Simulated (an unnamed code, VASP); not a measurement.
**CaAlSiH: VASP beside the unnamed code**

One calculation is typed for both programs; each brings its own data sets. How far apart do they land? The cell is taken from a series of runs on this material, whose earlier steps may have relaxed, scaled, displaced or heated it; both programs get it as it stands.

Main program and level: unnamed code; plane waves, with VASP 6.6.1 beside it; dielectric response at PBEsol.

### 1. Set-up

The structure is trigonal, space group P3m1 (No. 156). Conventional cell: a = 4.143 Å, b = 4.143 Å, c = 4.698 Å, α = 90.00°, β = 90.00°, γ = 120.00°. Nearest to Ca lie 3 H at 2.42 Å and 3 Si at 3.14 Å. Al has 1 H at 1.75 Å and 3 Si at 2.45 Å nearest. Si has 3 Al at 2.45 Å and 3 Ca at 3.14 Å nearest. H has 1 Al at 1.75 Å and 3 Ca at 2.42 Å nearest. Farther neighbours are not listed.

### 2. VASP: dielectric response, PBEsol

The response to a field tests empty states and converges slowly with the mesh.

Lines of VASP's logs that name or quote its potential files are left out.

INCAR reads:

```
SYSTEM = CaAlSiH
PREC = Accurate
ENCUT = 400
EDIFF = 1E-08
NELM = 120
ISMEAR = 0
SIGMA = 0.01
LREAL = .FALSE.
ALGO = Normal
GGA = PS
NBANDS = 15
LORBIT = 11
LWAVE = .FALSE.
LCHARG = .FALSE.
ISIF = 2
LEPSILON = .TRUE.
LASPH = .TRUE.
GGA_COMPAT = .FALSE.
KPAR = 2
```

POSCAR reads:

```
CaAlSiH
1.0
    4.1432802295      0.0000000000      0.0000000000
   -2.0716401148      3.5881859337      0.0000000000
    0.0000000000      0.0000000000      4.6982260000
Ca Al Si H
1 1 1 1
Direct
    0.0000000000      0.0000000000      0.9999210000
    0.6666666667      0.3333333333      0.4571120000
    0.3333333333      0.6666666667      0.5658920000
    0.6666666667      0.3333333333      0.0837750000
```

KPOINTS reads:

```
Automatic mesh
0
Gamma
6 6 6
0 0 0
```

PAW data sets: Ca_sv, Al, Si and H (PBE family, release 64).

The run is started by

```bash
$ mpirun -np 2 vasp_std
```

Numbers of over 12 decimals in the logs are rounded to 6 here.

Output:

```text
[banner, memory and clock lines left out]
running    2 mpi-ranks, on    1 nodes
 distrk:  each k-point on    1 cores,    2 groups
 distr:  one band on    1 cores,    1 groups

 POSCAR found type information on POSCAR CaAlSiH
 POSCAR found :  4 types and       4 ions
|                                                                             |
|               ----> ADVICE to this user running VASP <----                  |
|                                                                             |
|     You enforced a specific xc type in the INCAR file but a different       |
|     [... a line on the potential file left out ...]
|     I HOPE YOU KNOW WHAT YOU ARE DOING!                                     |
|                                                                             |

 LDA part: xc-table for (Slater+PW92), standard interpolation
 POSCAR, INCAR and KPOINTS ok, starting setup
 FFT: planning ... GRIDC
 FFT: planning ... GRID_SOFT
 FFT: planning ... GRID
 WAVECAR not read
 entering main loop
       N       E                     dE             d eps       ncg     rms          rms(c)
DAV:   1     0.755141585604E+02    0.75514E+02   -0.69977E+03  1020   0.875E+02
DAV:   2    -0.145331656886E+02   -0.90047E+02   -0.87617E+02  1279   0.217E+02
DAV:   3    -0.172501655721E+02   -0.27170E+01   -0.27059E+01  1670   0.362E+01
DAV:   4    -0.173405954515E+02   -0.90430E-01   -0.90413E-01  1392   0.555E+00
DAV:   5    -0.173417241616E+02   -0.11287E-02   -0.11287E-02  1562   0.640E-01    0.585E+00
DAV:   6    -0.169970518759E+02    0.34467E+00   -0.36291E-01  1377   0.313E+00    0.329E+00
DAV:   7    -0.168994155878E+02    0.97636E-01   -0.36716E-01  1391   0.333E+00    0.622E-01
DAV:   8    -0.168993237154E+02    0.91872E-04   -0.43633E-02  1294   0.119E+00    0.171E-01
DAV:   9    -0.168994577544E+02   -0.13404E-03   -0.15742E-03  1318   0.255E-01    0.853E-02
DAV:  10    -0.168995108706E+02   -0.53116E-04   -0.33011E-04  1397   0.101E-01    0.204E-02
DAV:  11    -0.168995066609E+02    0.42096E-05   -0.33193E-05  1293   0.348E-02    0.878E-03
DAV:  12    -0.168995075122E+02   -0.85125E-06   -0.11811E-05  1335   0.159E-02    0.423E-03
DAV:  13    -0.168995070635E+02    0.44875E-06   -0.19233E-06  1251   0.805E-03    0.169E-03
DAV:  14    -0.168995069753E+02    0.88181E-07   -0.32447E-07  1363   0.311E-03    0.778E-04
DAV:  15    -0.168995069552E+02    0.20123E-07   -0.15416E-08  1008   0.817E-04    0.226E-04
DAV:  16    -0.168995069532E+02    0.19527E-08   -0.37369E-09   643   0.458E-04
   1 F= -.16899507E+02 E0= -.16899507E+02  d E =-.778914E-23
 Linear response reoptimize wavefunctions to high precision
DAV:   1    -0.168995069510E+02    0.22103E-08   -0.94248E-10   993   0.192E-04
DAV:   2    -0.168995069510E+02   -0.41609E-10   -0.78103E-11   580   0.570E-05
 Linear response G [H, r] |phi>, progress :
  Direction:   1
       N       E                     dE             d eps       ncg     rms
RMM:   1    -0.651984400062E+02   -0.65198E+02    0.73031E+02  1812   0.169E+02
RMM:   2    -0.624491765629E+02    0.27493E+01   -0.15755E+01  1998   0.256E+01
RMM:   3    -0.630302342315E+02   -0.58106E+00   -0.39392E+00  2479   0.852E+00
RMM:   4    -0.630914035416E+02   -0.61169E-01   -0.10661E+00  2625   0.325E+00
RMM:   5    -0.631144108205E+02   -0.23007E-01   -0.22236E-01  2542   0.143E+00
RMM:   6    -0.631207435500E+02   -0.63327E-02   -0.56351E-02  2635   0.670E-01
RMM:   7    -0.631218187965E+02   -0.10752E-02   -0.44225E-02  2650   0.335E-01
RMM:   8    -0.631216053640E+02    0.21343E-03   -0.96245E-03  2650   0.176E-01
RMM:   9    -0.631215354596E+02    0.69904E-04   -0.94281E-03  2623   0.911E-02
RMM:  10    -0.631212321711E+02    0.30329E-03   -0.52861E-04  2603   0.479E-02
RMM:  11    -0.631212500629E+02   -0.17892E-04   -0.30761E-03  2544   0.259E-02
RMM:  12    -0.631211162398E+02    0.13382E-03    0.70387E-05  2490   0.143E-02
RMM:  13    -0.631211314113E+02   -0.15172E-04   -0.11940E-03  2432   0.807E-03
RMM:  14    -0.631210709886E+02    0.60423E-04    0.48495E-05  2392   0.466E-03
RMM:  15    -0.631210882762E+02   -0.17288E-04   -0.64217E-04  2259   0.264E-03
RMM:  16    -0.631210643816E+02    0.23895E-04   -0.19365E-06  2168   0.155E-03
RMM:  17    -0.631210687755E+02   -0.43938E-05   -0.14905E-04  2099   0.938E-04
RMM:  18    -0.631210601272E+02    0.86482E-05   -0.40131E-05  2006   0.572E-04
RMM:  19    -0.631210620663E+02   -0.19391E-05   -0.54301E-05  1859   0.356E-04
RMM:  20    -0.631210587269E+02    0.33394E-05   -0.15319E-05  1736   0.234E-04
RMM:  21    -0.631210595391E+02   -0.81219E-06   -0.22324E-05  1640   0.162E-04
RMM:  22    -0.631210580599E+02    0.14792E-05   -0.69147E-06  1526   0.119E-04
RMM:  23    -0.631210584777E+02   -0.41774E-06   -0.10148E-05  1426   0.943E-05
RMM:  24    -0.631210577983E+02    0.67935E-06   -0.26895E-06  1353   0.801E-05
[...]
RMM:  22    -0.348831660670E+01   -0.60030E-09   -0.23764E-07  1199   0.646E-05
RMM:  23    -0.348831660473E+01    0.19707E-08   -0.21794E-07  1157   0.575E-05
RMM:  24    -0.348831660430E+01    0.43268E-09   -0.85944E-08  1113   0.531E-05
 change of polarisation eV/A/(eV/A) component  2 :    -1.715     6.977     0.778
 dielectric tensor                  component  2 :    -4.442    19.074     2.015
 Linear response to external field (no local field effect), progress :
  Direction:   3
[...]
RMM:   4    -0.333753421181E+01   -0.71401E-01   -0.16820E-01  7608   0.174E+00    0.308E-01
RMM:   5    -0.338524715942E+01   -0.47713E-01   -0.28082E-02  8105   0.645E-01    0.575E-02
RMM:   6    -0.338764133977E+01   -0.23942E-02   -0.74675E-03  8502   0.249E-01    0.423E-02
RMM:   7    -0.338980467647E+01   -0.21633E-02   -0.30985E-03  8317   0.143E-01    0.168E-02
RMM:   8    -0.338965821983E+01    0.14646E-03   -0.90696E-04  8444   0.775E-02    0.623E-03
RMM:   9    -0.338976805660E+01   -0.10984E-03   -0.30142E-04  8797   0.421E-02    0.204E-03
RMM:  10    -0.338979944700E+01   -0.31390E-04   -0.13964E-04  8982   0.221E-02    0.186E-03
RMM:  11    -0.338979599403E+01    0.34530E-05   -0.64387E-05  8389   0.126E-02    0.333E-04
RMM:  12    -0.338980640034E+01   -0.10406E-04   -0.49290E-05  8959   0.717E-03    0.228E-04
RMM:  13    -0.338980385615E+01    0.25442E-05   -0.22597E-05  8988   0.409E-03    0.722E-05
RMM:  14    -0.338980391212E+01   -0.55973E-07   -0.24757E-06  8707   0.244E-03    0.103E-04
RMM:  15    -0.338980341646E+01    0.49566E-06   -0.92404E-06  8455   0.150E-03    0.439E-05
RMM:  16    -0.338980151789E+01    0.18986E-05   -0.30831E-06  8162   0.961E-04    0.700E-05
RMM:  17    -0.338980222633E+01   -0.70844E-06   -0.21075E-06  7928   0.611E-04    0.439E-05
RMM:  18    -0.338980188465E+01    0.34168E-06   -0.27272E-07  7508   0.371E-04    0.226E-05
RMM:  19    -0.338980171279E+01    0.17186E-06   -0.13100E-06  6356   0.234E-04    0.150E-05
RMM:  20    -0.338980159526E+01    0.11753E-06   -0.23369E-07  5173   0.154E-04    0.201E-05
RMM:  21    -0.338980142037E+01    0.17489E-06   -0.17014E-07  5297   0.118E-04    0.977E-06
 change of polarisation eV/A/(eV/A) component  1 :     6.396    -0.000    -0.000
 dielectric tensor                  component  1 :    17.571    -0.001    -0.000
 Linear response to external field, progress :
  Direction:   2
       N       E                     dE             d eps       ncg     rms          rms(c)
RMM:   1    -0.310963122968E+01   -0.31096E+01   -0.15988E+01  4495   0.785E+00
RMM:   2    -0.339299265324E+01   -0.28336E+00   -0.32325E-01  4272   0.192E+00    0.211E+00
RMM:   3    -0.326611258094E+01    0.12688E+00   -0.26866E-01  4476   0.200E+00    0.112E+00
RMM:   4    -0.333796828479E+01   -0.71856E-01   -0.17252E-01  4610   0.174E+00    0.308E-01
RMM:   5    -0.338516991190E+01   -0.47202E-01   -0.26818E-02  4922   0.646E-01    0.578E-02
RMM:   6    -0.338764149273E+01   -0.24716E-02   -0.74667E-03  5209   0.248E-01    0.428E-02
RMM:   7    -0.338986960413E+01   -0.22281E-02   -0.27228E-03  5076   0.142E-01    0.172E-02
RMM:   8    -0.338967678671E+01    0.19282E-03   -0.86816E-04  5162   0.760E-02    0.612E-03
RMM:   9    -0.338978786642E+01   -0.11108E-03   -0.60877E-04  5379   0.408E-02    0.215E-03
RMM:  10    -0.338981283083E+01   -0.24964E-04   -0.95173E-05  5478   0.211E-02    0.143E-03
RMM:  11    -0.338981062507E+01    0.22058E-05   -0.33166E-05  5369   0.112E-02    0.603E-04
RMM:  12    -0.338981903878E+01   -0.84137E-05   -0.30250E-05  5305   0.660E-03    0.261E-04
RMM:  13    -0.338981709078E+01    0.19480E-05   -0.26401E-05  5563   0.365E-03    0.108E-04
RMM:  14    -0.338981582456E+01    0.12662E-05    0.14343E-06  5436   0.212E-03    0.622E-05
RMM:  15    -0.338981576356E+01    0.61000E-07   -0.10493E-05  5382   0.124E-03    0.394E-05
RMM:  16    -0.338981485614E+01    0.90742E-06   -0.83216E-07  4762   0.837E-04    0.720E-05
RMM:  17    -0.338981537441E+01   -0.51827E-06   -0.21227E-06  4667   0.515E-04    0.296E-05
RMM:  18    -0.338981511710E+01    0.25731E-06   -0.14989E-06  4270   0.307E-04    0.131E-05
RMM:  19    -0.338981505060E+01    0.66492E-07   -0.83615E-07  3519   0.195E-04    0.145E-05
RMM:  20    -0.338981486816E+01    0.18245E-06    0.20012E-07  3048   0.135E-04    0.157E-05
RMM:  21    -0.338981457028E+01    0.29787E-06   -0.57776E-07  3344   0.115E-04    0.801E-06
 change of polarisation eV/A/(eV/A) component  2 :    -1.648     6.396     0.001
 dielectric tensor                  component  2 :    -4.270    17.571     0.001
 Linear response to external field, progress :
  Direction:   3
       N       E                     dE             d eps       ncg     rms          rms(c)
RMM:   1    -0.237629614520E+01   -0.23763E+01   -0.11328E+01  2236   0.731E+00
RMM:   2    -0.264896385390E+01   -0.27267E+00   -0.26262E-01  2065   0.174E+00    0.189E+00
RMM:   3    -0.248049139261E+01    0.16847E+00   -0.38150E-01  2122   0.221E+00    0.969E-01
RMM:   4    -0.252765399712E+01   -0.47163E-01   -0.19389E-01  2236   0.174E+00    0.374E-01
RMM:   5    -0.257830032671E+01   -0.50646E-01   -0.27416E-02  2284   0.743E-01    0.894E-02
RMM:   6    -0.258807207036E+01   -0.97717E-02   -0.10391E-02  2403   0.328E-01    0.511E-02
RMM:   7    -0.258946987784E+01   -0.13978E-02   -0.53221E-03  2376   0.171E-01    0.200E-02
RMM:   8    -0.259001344353E+01   -0.54357E-03   -0.20440E-03  2520   0.850E-02    0.538E-03
RMM:   9    -0.259016841434E+01   -0.15497E-03   -0.10351E-03  2528   0.447E-02    0.377E-03
RMM:  10    -0.259025044606E+01   -0.82032E-04   -0.40820E-04  2564   0.240E-02    0.224E-03
RMM:  11    -0.259023191960E+01    0.18526E-04   -0.24922E-04  2517   0.151E-02    0.156E-03
RMM:  12    -0.259020381322E+01    0.28106E-04   -0.13226E-04  2606   0.885E-03    0.119E-03
RMM:  13    -0.259022695226E+01   -0.23139E-04   -0.73944E-05  2333   0.624E-03    0.621E-04
RMM:  14    -0.259021764117E+01    0.93111E-05   -0.48630E-05  2467   0.348E-03    0.317E-04
[...]
RMM:  20    -0.259022352729E+01   -0.14590E-05   -0.20566E-06  2125   0.264E-04    0.206E-04
RMM:  21    -0.259022524955E+01   -0.17223E-05   -0.60729E-07  2134   0.223E-04    0.111E-04
RMM:  22    -0.259022558067E+01   -0.33113E-06   -0.78402E-07  1484   0.113E-04    0.970E-05
RMM:  23    -0.259022582298E+01   -0.24231E-06   -0.20684E-07  1363   0.889E-05    0.816E-05
RMM:  24    -0.259022642012E+01   -0.59714E-06   -0.23905E-07  1635   0.951E-05    0.429E-05
RMM:  25    -0.259022665168E+01   -0.23156E-06   -0.50872E-08  1194   0.653E-05    0.272E-05
RMM:  26    -0.259022690556E+01   -0.25388E-06   -0.17307E-08  1241   0.613E-05    0.102E-05
RMM:  27    -0.259022694808E+01   -0.42521E-07    0.40937E-08   974   0.519E-05    0.493E-06
 change of polarisation eV/A/(eV/A) component  3 :    -0.036     0.755     4.862
 dielectric tensor                  component  3 :    -0.094     1.956    13.597
 Born effective charges drift removed
```

Hardware: 2 MPI ranks of AMD EPYC 9R45 (Zen 5), shared host.

Parts of OUTCAR (step 2):

```text
ion  position               nearest neighbor table
   1  0.000  0.000  1.000-   3 3.14   3 3.14   3 3.14   2 3.21   2 3.21   2 3.21
   2  0.667  0.333  0.457-   4 1.75   3 2.45   3 2.45   3 2.45   1 3.21   1 3.21   1 3.21
   3  0.333  0.667  0.566-   2 2.45   2 2.45   2 2.45   1 3.14   1 3.14   1 3.14
   4  0.667  0.333  0.084-   2 1.75

  LATTYP: Found a hexagonal cell.
 ALAT       =     4.1432802295
 C/A-ratio  =     1.1339387490

 Subroutine GETGRP returns: Found  6 space group operations
 (whereof  6 operations were pure point group operations)

The static configuration has the point symmetry C_3v.

 Found     34 irreducible k-points:

   k-points           NKPTS =     34   k-points in BZ     NKDIM =     34   number of bands    NBANDS=     15

   dimension x,y,z NGX =    28 NGY =   28 NGZ =   32
   dimension x,y,z NGXF=    56 NGYF=   56 NGZF=   64

   ENCUT  =  400.0 eV  29.40 Ry    5.42 a.u.   6.76  6.76  7.66*2*pi/ulx,y,z

   NELECT =      18.0000    total number of electrons

 k-points in reciprocal lattice and weights: Automatic mesh
   0.00000000  0.00000000  0.00000000       0.005
   0.16666667 -0.00000000  0.00000000       0.028
   0.33333333  0.00000000  0.00000000       0.028
   0.50000000  0.00000000  0.00000000       0.014
   0.16666667  0.16666667  0.00000000       0.028
   0.33333333  0.16666667  0.00000000       0.056
   0.33333333  0.33333333  0.00000000       0.009
   0.00000000  0.00000000  0.16666667       0.009
   0.16666667 -0.00000000  0.16666667       0.028
[...]
0.33333333  0.16666667  0.50000000       0.056
   0.33333333  0.33333333  0.50000000       0.009

 average (electrostatic) potential at core
       1 -44.9211       2 -75.1873       3 -83.5770       4 -31.2233

  Total       -0.7174809     -0.7174809     -0.8182321      0.0000000      0.0000000     -0.0000000
  in kB      -16.4576471    -16.4576471    -18.7686889      0.0000000      0.0000000     -0.0000000
  external PRESSURE =     -17.2279944 kB  Pullay stress =       0.0000000 kB

  energy-cutoff  :      400.00
  volume of cell :       69.85
      direct lattice vectors                 reciprocal lattice vectors
     4.143280230  0.000000000  0.000000000     0.241354662  0.139346179  0.000000000
    -2.071640115  3.588185934  0.000000000     0.000000000  0.278692358  0.000000000
     0.000000000  0.000000000  4.698226000     0.000000000  0.000000000  0.212846296

 POSITION                                       TOTAL-FORCE (eV/Angst)
 -----------------------------------------------------------------------------------
      0.00000      0.00000      4.69785        -0.000000     -0.000000     -0.001528
      2.07164      1.19606      2.14762        -0.000000     -0.000000      0.065573
     -0.00000      2.39212      2.65869         0.000000      0.000000      0.001910
      2.07164      1.19606      0.39359         0.000000     -0.000000     -0.065954
 -----------------------------------------------------------------------------------
    total drift:                                0.000000     -0.000000     -0.000031

 MACROSCOPIC STATIC DIELECTRIC TENSOR (including local field effects in DFT)
 ------------------------------------------------------
          17.570899    -0.000000     0.000000
          -0.000000    17.570899     0.000000
           0.000000     0.000000    13.596684
 ------------------------------------------------------

 PIEZOELECTRIC TENSOR (including local field effects)  for field in x, y, z        (C/m^2)
          XX          YY          ZZ          XY          YZ          ZX
  --------------------------------------------------------------------------------
  x     0.00000    -0.00000    -0.00000    -0.21705     0.00000    -0.05243
  y    -0.21705     0.21705     0.00000    -0.00000    -0.05243     0.00000
  z    -0.14421    -0.14421     0.00705     0.00000     0.00000    -0.00000

 BORN EFFECTIVE CHARGES (including local field effects) (in |e|, cummulative output)
 ---------------------------------------------------------------------------------
 ion    1
    1     2.34239    -0.00000    -0.00000
    2    -0.00000     2.34239     0.00000
    3     0.00000     0.00000     2.44496
 ion    2
    1     2.11243    -0.00000     0.00000
    2    -0.00000     2.11243     0.00000
    3     0.00000     0.00000     1.39556
 ion    3
    1    -3.18653     0.00000    -0.00000
    2     0.00000    -3.18653     0.00000
    3     0.00000    -0.00000    -2.19769
 ion    4
    1    -1.26830     0.00000    -0.00000
    2     0.00000    -1.26830     0.00000
    3     0.00000     0.00000    -1.64283
```

### Going back: too coarse a k mesh for the dielectric tensor

The dielectric tensor of VASP's dielectric run in step 2 comes from a 6×6×6 mesh. It converges far more slowly with the k mesh than the energy does, because the transitions with the least energy weigh most and often lie in a small part of the zone. VASP doesn't warn of that, so only denser meshes can show it.

The rerun has a denser mesh. Changes to INCAR:

```diff
-KPAR = 2
+KPAR = 8
```

KPOINTS:

```
Automatic mesh
0
Gamma
18 18 18
0 0 0
```

KPAR shares the k points among the ranks. Before and after:

| run | k mesh | ε∞ xx | Born charge xx of the first Ca (e) | Born charge xx of the first Si (e) | Born charge xx of the first H (e) |
| --- | --- | --- | --- | --- | --- |
| first run | 6×6×6 | 17.571 | 2.342 | -3.187 | -1.268 |
| the same again | 6×6×6 | 17.571 | 2.342 | -3.187 | -1.268 |
| test | 9×9×9 | 15.789 | 2.239 | -2.975 | -1.386 |
| test | 12×12×12 | 15.465 | 2.225 | -2.947 | -1.406 |
| rerun | 18×18×18 | 15.406 | 2.223 | -2.943 | -1.410 |

The last step of the series changes these results by at most 0.060 in ε∞ and 0.005 e, which is about how well the rerun is converged in this setting. The first run was on 2 MPI ranks of AMD EPYC 9R45 (Zen 5), shared host. The new runs used another build of VASP 6.6.1, on 8 MPI ranks of AMD EPYC (Zen 4) in a virtual machine, shared host.

ε∞ xx goes from 17.571 to 15.406 (-12.3 %), the Born charge xx of the first Ca goes from 2.342 to 2.223 e (-5.1 %) and the Born charge xx of the first Si goes from -3.187 to -2.943 e (-7.6 %). These values supersede the first ones. Other numbers and conclusions above still rest on the first settings, and may be off too.

(Continued in part 2 of 2.)

[Lines on the potential files, build, host, timing and source positions are cut from VASP's logs without a mark.]

[Logs are printed without paths, hosts, clocks, repeated set-up lines and the standing remarks that a program may print on its own settings, such as how far it seeks lower states.]

[Hosts, paths, dates, database ids (printed as entryN), source tags and the programs' standing remarks are cut or masked in the printed files.]
